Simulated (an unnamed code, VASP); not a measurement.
**SiTe2: VASP beside the unnamed code**

Wanted: the spread between two codes on one cell, functional and k mesh. The cell is taken from a series of runs on this material, whose earlier steps may have relaxed, scaled, displaced or heated it; both programs get it as it stands.

Method: plane waves, with VASP 6.6.1 beside it; PBEsol, in the unnamed code.

### Step 1. The starting structure

The cell holds 3 atoms: 1 Si and 2 Te. Cell: a = 3.702 Å, b = 3.730 Å, c = 30.424 Å, α = 90.0°, β = 90.0°, γ = 119.8°. Vacuum lies along c.

### Step 2. The unnamed code: zone-centre phonons, PBEsol

The unnamed code runs on its PAW soft_1 files.

Second derivatives magnify differences that forces hide, and they need a tight electronic threshold.

Input file input.yaml:

```yaml
crystal:
  lattice:
    - [3.7022098315, 0.0, 0.0]
    - [-1.8511049158, 3.2385937012, 0.0]
    - [0.0, 0.0, 30.424]
  atoms:
    - { symbol: Si, position: [0.0, 0.0, 0.328687878] }
    - { symbol: Te, position: [0.3324914635, 0.6649829271, 0.3819575675] }
    - { symbol: Te, position: [0.6675085365, 0.3350170729, 0.2754181885] }
  periodic: [true, true, false]
kpoints:
  mp_grid: { grid: [15, 15, 1] }
hamiltonian:
  xc: pbesol
  pseudopotentials: { kind: paw, paw: { folder: soft_1 }, xc_functional: pbe }
scf:
  occupations: { method: methfessel_paxton, width: 0.2 }
output:
  eigenvalues: true
phonons:
  method: dfpt
```

Launch:

```console
dft run input.yaml --threads 8 --pin off --max-ram 16384MiB --backend cpu --events-out ev --progress --plain --runs-dir out
```

Numbers of over 12 decimals in the logs are rounded to 6 here.

The program printed:

```text
Warning: crystal.symmetry: narrowed to the stabiliser of the run's FFT grids — unitary ops 4 → 2. A phonons.method: dfpt run fills in the rows of the dynamical matrix that it does not solve by its symmetry operations, which is exact only for operations that map its FFT grids onto themselves: filled in by any other, the frequencies could depend on the order in which like atoms are typed, or, by more than the grids' own error, on where the crystal sits among the grids' points. Excluded: 2 operations. The run can therefore solve more perturbations, solve them on more k-points, or both, and cost more. [rest of the remark cut]
Engine: dft, aarch64-unknown-linux-gnu
Pseudopotentials: kind: paw
Pseudopotential: Si, paw, valence charge 4, recommended cutoff 420 eV (normal), soft_1/Si.paw
Pseudopotential: Te, paw, valence charge 16, recommended cutoff 420 eV (normal), soft_1/Te.paw
Functional definition: PBEsol
  exchange = pbesol_x
  correlation = pbesol_c
Crystal: 3 atoms, lattice volume = 364.782 Å³
Basis set: ecut = 420 eV, 7165 PW (Γ), exchange–correlation on 50×50×432 points (8 copies of the dense FFT grid, shifted against one another)
Bands: 22, of which v1, the nominal top of the filled ones, is band 18 counted from 1 (17 counted from 0)
Symmetry: 4 space group operations
k-points: 64 of 225 (irreducible under 2 space group operations, time reversal used)
Non-local potential: Si, projectors of the file, l = 0: 2, l = 1: 2, l = 2: 1
Non-local potential: Te, projectors of the file, l = 0: 2, l = 1: 2, l = 2: 2, l = 3: 1
PAW form: soft (Blöchl's): semilocal exchange-correlation on the pseudo side does not see the compensation charge
PAW frozen core: Si, regenerated for the run's functional, and the local potential with it (the file was generated under x = pbe(κ = 0.804, μ = 0.219515), c = pbe(β = 0.066725))
PAW frozen core: Te, regenerated for the run's functional, and the local potential with it (the file was generated under x = pbe(κ = 0.804, μ = 0.219515), c = pbe(β = 0.066725))
PAW one-centre angular grid: Si, 110 points (default); XC on 64 Gauss nodes
PAW one-centre angular grid: Te, 590 points (default); XC on 64 Gauss nodes
Initial density: superposition of atomic densities (neutral atoms: chi_scale 0, normalization atom)
Initial wavefunctions: pseudopotential atomic-orbital guess
Functional: x = pbesol(κ = 0.804, μ = 0.123457), c = pbesol(β = 0.046)
iter 1 solved again at ethr=1.70e-3 eV; its pass at ethr=3.10e-3 eV (dr2=6.12e-1 eV) is discarded
SCF iter   1: F=—  HF=-14424.691949 eV  |F-HF|=—  |Δ(HF+E_count)|=         —  Δρ=9.90e-3  dr2=6.27e-1  ethr=1.70e-3  ⟨swp⟩=1.6  Hψ=14225  notcnv=0
preconditioner: auto → LDOS  [metal: Δε(μ)=0.044 eV  Ē_g=8.629 eV  σ=0.200 eV  W_gap=0.18  n_scr=16 (ndim 8)  ℏωp=7.8 eV  f_vac=0.746  D(μ)=1.43/eV (n_scr^D=8)  β→1.0]
SCF iter   2: F=—  HF=-14424.607597 eV  |F-HF|=—  |Δ(HF+E_count)|=   8.44e-2  S|Δr|=    0.00e0  Δρ=4.08e-3  dr2=2.23e-1  ethr=1.70e-3  ⟨swp⟩=5.2  Hψ=4109  notcnv=0
SCF iter   3: F=—  HF=-14424.570028 eV  |F-HF|=—  |Δ(HF+E_count)|=   3.76e-2  S|Δr|=    0.00e0  Δρ=1.74e-3  dr2=2.43e-2  ethr=6.20e-4  ⟨swp⟩=3.7  Hψ=4077  notcnv=0
SCF iter   4: F=—  HF=-14424.564693 eV  |F-HF|=—  |Δ(HF+E_count)|=   5.33e-3  S|Δr|=    0.00e0  Δρ=2.89e-4  dr2=7.35e-4  ethr=6.76e-5  ⟨swp⟩=3.7  Hψ=3041  notcnv=0
SCF iter   5: F=—  HF=-14424.564597 eV  |F-HF|=—  |Δ(HF+E_count)|=   9.62e-5  S|Δr|=    0.00e0  Δρ=6.48e-5  dr2=2.50e-5  ethr=2.04e-6  ⟨swp⟩=3.9  Hψ=3195  notcnv=0
SCF iter   6: F=—  HF=-14424.564593 eV  |F-HF|=—  |Δ(HF+E_count)|=   4.18e-6  S|Δr|=    0.00e0  Δρ=1.29e-5  dr2=4.10e-7  ethr=6.93e-8  ⟨swp⟩=3.1  Hψ=3094  notcnv=0
SCF iter   7: F=—  HF=-14424.564635 eV  |F-HF|=—  |Δ(HF+E_count)|=   4.23e-5  S|Δr|=    0.00e0  Δρ=2.77e-6  dr2=2.87e-8  ethr=1.14e-9  ⟨swp⟩=4.2  Hψ=3921  notcnv=0
SCF iter   8: F=—  HF=-14424.564635 eV  |F-HF|=—  |Δ(HF+E_count)|=   6.04e-8  S|Δr|=    0.00e0  Δρ=6.74e-7  dr2=1.76e-9  ethr=7.96e-11  ⟨swp⟩=2.7  Hψ=2888  notcnv=0
SCF iter   9: F=—  HF=-14424.564635 eV  |F-HF|=—  |Δ(HF+E_count)|=   7.08e-9  S|Δr|=    0.00e0  Δρ=2.12e-7  dr2=1.64e-10  ethr=4.89e-12  ⟨swp⟩=3.2  Hψ=3191  notcnv=0
SCF iter  10: F=-14424.564635 eV  HF=-14424.564635 eV  |F-HF|=3.06e-10  |Δ(HF+E_count)|=   1.48e-9  S|Δr|=    0.00e0  Δρ=3.96e-8  dr2=6.17e-12  ethr=1.00e-12  ⟨swp⟩=14.2  Hψ=13250  notcnv=0
SCF 1 converged in 10 iterations: F = -14424.564635 eV  dr2 = 6.17e-12
  greatest PAW one-centre occupation: 0.998 electrons in one spin orbital (limit 2), on the Te atom at site 2 (counted from 0), in its partial waves of l = 2
DFPT response loops at Γ: preconditioner auto → none (partly filled bands, converged f_vac=0.751); β = 0.50; Broyden in place of MSR1
SCF converged after 10 iterations
Stability not checked: this state was not tested for a lower state beside it, because cold or Methfessel-Paxton smearing, or corrected tetrahedra, fill the levels in a way that the test cannot read (fill_not_monotonic; see scf.lower_state_search)
Free energy (F): -14424.564635 eV
Harris-Foulkes:  -14424.564635 eV  (|F-HF|=3.06e-10)
Internal energy: -14424.564302 eV  (E = F + TS)
E sigma→0 (E₀):  -14424.564552 eV
Entropy (-TS):   -0.000334 eV (-0.111 meV/atom)
Fermi energy:    -4.805933 eV
Step filling:    the computed levels leave a gap of 0.0320 eV = 0.2 smearing widths at the electron count; against every level under it full and every level over it empty, smearing changes F+E_penalty+E_count by +0.046 meV and its σ→0 estimate by +0.129 meV
--- Per-component energies (eV) ---
  E_band       = -990.841473
  E_kinetic    = 387.673808
  E_local      = -59478.496593  (includes V_loc(G=0)·N_el)
  E_nonlocal   = 158.202005
  E_hartree    = 29494.034602
  E_xc         = -299.651079
  E_vxc        = -252.494299  (∫ρ·V_xc dr)
  E_paw        = -9684.470887  (= ΣΔE_a)
  E_vpaw       = -793.795692  (= ΣTr[D̂ρ^β])
  E_aug_tail   = 0.000211  (compensation charges beyond the density's cutoff)
  E_ewald      = 24997.362448
  E_core_change = 0.781183  (= ΣΔE_core)
  E_smearing   = -0.000334  (= −TS)
  E_closure    = -0.000000  (closes the sum)
  Σ components = -14424.564635   (vs F -14424.564635, Δ=0.00e0)
--- Band table (eV; the first three rows and the last of 64) ---
  k-point 0: bands = [... 14 lower, -5.3325, -5.2331, -4.7354, -4.6581, -3.2318, -1.5752, -1.4165, -1.3906]
  k-point 1: bands = [... 14 lower, -6.0450, -5.5127, -5.0326, -4.5166, -2.8234, -1.6499 (-1.6499°), -1.3194, -1.1450]
  k-point 2: bands = [... 14 lower, -6.7836, -5.9856, -5.8236, -4.4470, -2.7246, -1.6722 (-1.6722°), -1.0846, -0.5411]
  k-point 63: bands = [... 14 lower, -8.8280, -7.9395, -6.9644, -5.7549, -3.6632, -1.8202, -0.3631, 0.2484]
  ° read free of the cell's end (the report's vacuum.weakly_bound_levels)
--- Phonons (Γ-DFPT): 9 representative perturbations + reference, on 64 of 225 k-points (Σ response iterations 33) ---
  ASR residual: 3.435e-5 → 0.000e0 eV/Å²; symmetrization residual: 1.102e-5 eV/Å²
  The last average, over the group as it would stand without the narrowing to the FFT grids, took up to 2.292e-6 eV/Å² of the zone centre's force constants
  ASR residual per site (eV/Å²): 2.63e-5 3.32e-5 3.43e-5
  Γ frequencies (cm⁻¹): 0.00 0.00 0.00 82.96 83.57 148.10 206.51 209.50 304.07
  non-analytic LO–TO correction: not included (Born effective charges unavailable; polar crystals: no LO–TO splitting at Γ)
```

Wall time 64 s (8 threads of Arm Neoverse V2, shared host); peak memory 2 GiB.

Reading the cycles: dr2 is the Hartree energy of the density residual (eV), the measure of convergence; HF is the Harris–Foulkes estimate of the energy, which meets the free energy F at convergence.

[end of part 1 of 3]

[Lines on the potential files, build, host, timing and source positions are cut from VASP's logs without a mark.]

[Logs are printed without paths, hosts, clocks, repeated set-up lines and the standing remarks that a program may print on its own settings, such as how far it seeks lower states.]

[Hosts, paths, dates, database ids (printed as entryN), source tags and the programs' standing remarks are cut or masked in the printed files.]

[VASP runs that did not converge can be left out without a line of their own.]
